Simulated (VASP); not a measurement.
Zn4Te3O:

```xyz
8
Lattice="5.8496 -0.0334 0.0051 -0.0334 5.8434 0.0129 0.0051 0.0129 5.6365" Properties=species:S:1:pos:R:3 pbc="T T T"
Zn    1.2014    4.6568    4.4009
Zn    4.6148    4.5352    1.2144
Zn    4.6388    1.1562    4.5193
Zn    1.2096    1.1435    1.2025
Te    2.9192    5.8329    2.8450
Te    5.7797    2.8853    2.8369
Te    2.8970    2.8935    0.0392
O     0.0060    0.0130    0.0084
```

The cell was built by a generator and needn't be a form met in nature.

* Program: VASP 6.6.1
* Task: relaxation of cell and atoms
* Functional: PBE
* Potentials or basis: VASP PAW PBE potentials, release 64 (Zn, Te, O)
* Cutoff: 520 eV
* k mesh: 4 × 4 × 4
* Occupations: gaussian, width 0.15 eV
* Spin: no spin polarisation

At the start: pressure 0.7 GPa; volume 24.08 Å³/atom.

Q: How do energy, volume and symmetry change on relaxing?

A: Over 25 steps the energy falls by 11.4 meV/atom and the volume is 24.37 Å³/atom (+1.2 %); space group P-43m (No. 215, to 0.05 Å).

Step by step:
```tsv
step	energy change (eV)	largest force (eV/Å)	pressure (GPa)	volume (Å³)
1	0.0000	0.4788	0.73	192.66
2	-0.0589	0.2743	-0.16	195.72
3	-0.0639	0.1701	-0.80	198.10
4	-0.0659	0.2028	-0.76	197.40
5	-0.0821	0.0883	-0.09	194.80
6	-0.0826	0.1006	0.19	193.83
7	-0.0828	0.0916	0.16	194.10
8	-0.0872	0.0599	0.17	194.40
9	-0.0875	0.0706	0.00	194.54
10	-0.0875	0.0679	0.08	194.52
11	-0.0888	0.0553	0.08	195.04
12	-0.0871	0.0692	-0.47	196.58
13	-0.0891	0.0461	-0.33	195.73
14	-0.0892	0.0455	-0.26	195.54
15	-0.0899	0.0385	-0.20	195.33
16	-0.0908	0.0614	-0.22	194.74
17	-0.0908	0.0353	-0.04	194.03
18	-0.0905	0.0343	0.30	193.68
19	-0.0907	0.0364	0.17	193.93
20	-0.0908	0.0359	0.20	193.98
21	-0.0908	0.0358	0.18	194.01
22	-0.0914	0.0289	0.20	194.55
23	-0.0896	0.0233	-0.31	196.17
24	-0.0912	0.0245	-0.22	195.29
25	-0.0914	0.0299	-0.06	194.97
```

Final structure:
```
Zn Te O
1.0
     5.79282   -0.00338    0.00454
    -0.00335    5.79720   -0.00682
     0.00312   -0.00532    5.80574
Zn Te O
4 3 1
Direct
  0.21129 0.78688 0.78779
  0.78920 0.78479 0.21210
  0.78993 0.20668 0.79533
  0.20962 0.20680 0.21309
  0.50175 0.99848 0.50122
  0.99743 0.49579 0.50214
  0.49795 0.49696 0.00133
  0.00030 0.99579 0.00213
```

Run time: the PBE cell relaxation behind this (8 atoms in its input) took 18 min of wall time on 2 MPI ranks of Intel Xeon Platinum 8488C (Sapphire Rapids). Command: `mpirun -np 2 vasp_std > vasp.out`. The host was shared, so the time is rough.

A closer look at the VASP input:

There is a warning in the output of the VASP run above:

```
You have a (more or less) 'small supercell' and for smaller cells
it is recommended to use the reciprocal-space projection scheme!
The real-space optimization is not efficient for small cells and it
is also less accurate ...
Therefore, set LREAL=.FALSE. in the INCAR file.
```

LREAL = Auto evaluates the projectors on a real-space grid. That approximation is meant to save time in large cells, and LREAL = .FALSE. avoids its error.

The run was repeated with this line in the INCAR, and nothing else changed:

```
LREAL = .FALSE.
```

The warning no longer appears.

|  | first run | second run |
| --- | --- | --- |
| relaxed volume per atom (Å³) | 24.37 | 24.31 |
| relaxed length of the first cell vector (Å) | 5.793 | 5.789 |

Here the values hardly move, which could only be known by checking.

Both runs used VASP 6.6.1, the later one in a build with local bug fixes. The second took 11 min on one core of an Intel Xeon 6975P-C, on a shared host.
